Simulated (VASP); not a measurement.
Runs of VASP 6.6.1 on Si3Ge. It takes space group P6/mmm (No. 191, hexagonal). The conventional cell has a = 2.715 Å, b = 2.715 Å, c = 10.111 Å, α = 90.00°, β = 90.00°, γ = 120.00°. Around Si (site symmetry 6/mmm) lie 8 Si at 2.46 to 2.72 Å. Si (site symmetry 6mm) is surrounded by 7 Si at 2.46 to 2.72 Å and 1 Ge at 2.59 Å. Ge (site symmetry 6/mmm) is surrounded by 2 Si at 2.59 Å and 6 Ge at 2.71 to 2.72 Å. The cell comes from a database or a generator and needn't be the stable form of this composition.

```tsv
share of exact exchange	pressure (GPa)	largest force (eV/Å)
0.2	-3.7	(c)
0.15	-2.7	(a)
0.25	-4.5	0.38
0.3	-5.2	0.39
0.05	(b)	0.22
```

Alike in all rows: task single point; level PBE0(alpha); potentials or basis VASP PAW PBE potentials, release 64 (Si, Ge_d); no spin polarisation; cell as given; k mesh 6 × 6 × 2; cutoff (eV) 520; smearing fermi-dirac 0.05 eV; the mesh is coarse, so values aren't converged.

Fill in the values left out.

(a) 0.31; (b) -0.9; (c) 0.37.

Caveats: all runs use coarse meshes; the PAW data sets were made with another functional, which shifts forces and pressure a little.

Time and hardware: 5 timed runs behind this (PBE0(alpha) single point; inputs of 4 atoms) took 14 to 30 min of wall time each (median 20 min), on one MPI rank of Intel Xeon Platinum 8259CL (Skylake/Cascade Lake). Launch command: `mpirun -np 1 vasp_std > vasp.out`. The hosts were shared with other jobs, which can slow a run.

Checking the settings:

The output of the VASP runs behind these results holds a warning:

```
Your highest band is occupied at some k-points! Unless you are
performing a calculation for an insulator or semiconductor, without
unoccupied bands, you have included TOO FEW BANDS!! Please increase
the parameter NBANDS in file INCAR to ensure that the highest band
is unoccupied at all k-points. It is always recommended to include
a few unoccupied bands to accelerate the convergence of
molecular-dynamics runs (even for insulators or semiconductors),
since the presence of unoccupied bands improves wavefunction
prediction and helps to suppress 'band-crossings'.
```

With so few bands the highest one wasn't always empty. A run without an empty band can't tell whether further states should be occupied, and if they should, its results are off.

The runs in the next table were repeated with the change shown and all else as before. The warning no longer appears.

| run | change | quantity | first run | second run |
| --- | --- | --- | --- | --- |
| Si3Ge, PBE0(alpha), 6×6×2 mesh, AEXX 0.3 | NBANDS default → 24 | pressure (GPa) | -5.22 | -2.65 |
| Si3Ge, PBE0(alpha), 6×6×2 mesh, AEXX 0.25 | NBANDS default → 24 | largest force on an atom (eV/Å) | 0.385 | 0.004 |
| Si3Ge, PBE0(alpha), 6×6×2 mesh, AEXX 0.2 | NBANDS default → 24 | pressure (GPa) | -3.72 | -1.93 |
| Si3Ge, PBE0(alpha), 6×6×2 mesh, AEXX 0.15 | NBANDS default → 24 | pressure (GPa) | -2.71 | -1.11 |
| Si3Ge, PBE0(alpha), 6×6×2 mesh, AEXX 0.05 | NBANDS default → 24 | largest force on an atom (eV/Å) | 0.221 | 0.191 |

As far as this setting goes, the second runs' values are the better ones. The other settings and the input cells are as before, and weren't tested. What the text above works out from the first values needs another look.

All runs used VASP 6.6.1, the later ones in a build with local bug fixes that don't change this comparison. The second runs took 12 min to 23 min each on one core of an Intel Xeon, on a shared host.
